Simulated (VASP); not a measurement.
Here is a VASP 6.6.1 calculation.

The input INCAR:

```
PREC = Accurate ; ENCUT = 600
EDIFF = 1E-7 ; ISMEAR = 0
SIGMA = 0.1 ; LREAL = F
LASPH = T ; NELM = 100
ALGO = Normal ; ISIF = 3
LWAVE = F ; LCHARG = F
GGA = PS ; IBRION = 2
NSW = 90 ; EDIFFG = -0.04
```

The input KPOINTS:

```
regular mesh
0
Gamma
  6 6 4
```

Contents of POSCAR:

```
Os
1.0
    2.5527705329     -1.6871860380      0.0000000000
    2.5527705329      1.6871860380      0.0000000000
    0.0000000000      0.0000000000      6.8824523259
Os
4
Direct
    0.8500000000      0.1500000000      0.1170000000
    0.6500000000      0.3500000000      0.6170000000
    0.1500000000      0.8500000000      0.8830000000
    0.3500000000      0.6500000000      0.3830000000
```

Potentials or basis: VASP PAW PBE potentials, release 64 (Os).

Run with:

```bash
$ cat potpaw_PBE.64/Os/POTCAR > POTCAR
$ mpirun -np 1 vasp_std > vasp.out
```

Estimate the relaxed volume.

13.97 Å³/atom.

Estimate the relaxed cell.

a = 2.714 Å, b = 2.714 Å, c = 7.590 Å, α = 90.00°, β = 90.00°, γ = 89.98°.

Estimate the space group after relaxing (to 0.1 Å).

Fm-3m (No. 225).

Final structure:
```
CELL_PARAMETERS angstrom
1.91910 -1.91841 0.00000
1.91910 1.91841 0.00000
0.00000 0.00000 7.58977
ATOMIC_POSITIONS crystal
Os 0.74990 0.25010 0.12497
Os 0.75010 0.24990 0.62497
Os 0.25010 0.74990 0.87503
Os 0.24990 0.75010 0.37503
```

Caveat: the k points lie up to 0.39 Å⁻¹ apart in the final cell; the highest band isn't always empty, so the run may have too few bands; the PAW data sets were made with another functional, which shifts forces and pressure a little.

Cost: the PBEsol cell relaxation behind this (4 atoms in its input) took 16 min of wall time on one MPI rank of Intel Xeon Platinum 8488C (Sapphire Rapids). The host was shared with other jobs.

A second look at the settings:

There is a warning in the output of the VASP run above:

```
Your highest band is occupied at some k-points! Unless you are
performing a calculation for an insulator or semiconductor, without
unoccupied bands, you have included TOO FEW BANDS!! Please increase
the parameter NBANDS in file INCAR to ensure that the highest band
is unoccupied at all k-points. It is always recommended to include
a few unoccupied bands to accelerate the convergence of
molecular-dynamics runs (even for insulators or semiconductors),
since the presence of unoccupied bands improves wavefunction
prediction and helps to suppress 'band-crossings'.
```

With 20 bands the highest one wasn't always empty. A run without an empty band can't tell whether further states should be occupied, and if they should, its results are off.

The run was repeated with this line in the INCAR, and nothing else changed:

```
NBANDS = 28
```

The warning no longer appears.

|  | first run | second run |
| --- | --- | --- |
| relaxed volume per atom (Å³) | 13.97 | 13.96 |
| relaxed length of the first cell vector (Å) | 2.714 | 2.713 |
| relaxed length of the third cell vector (Å) | 7.590 | 7.589 |

Here the values hardly move, which could only be known by checking.

Both runs used VASP 6.6.1, the later one in a build with local bug fixes. The second took 15 min on one core of an Intel Xeon 6975P-C, on a shared host.
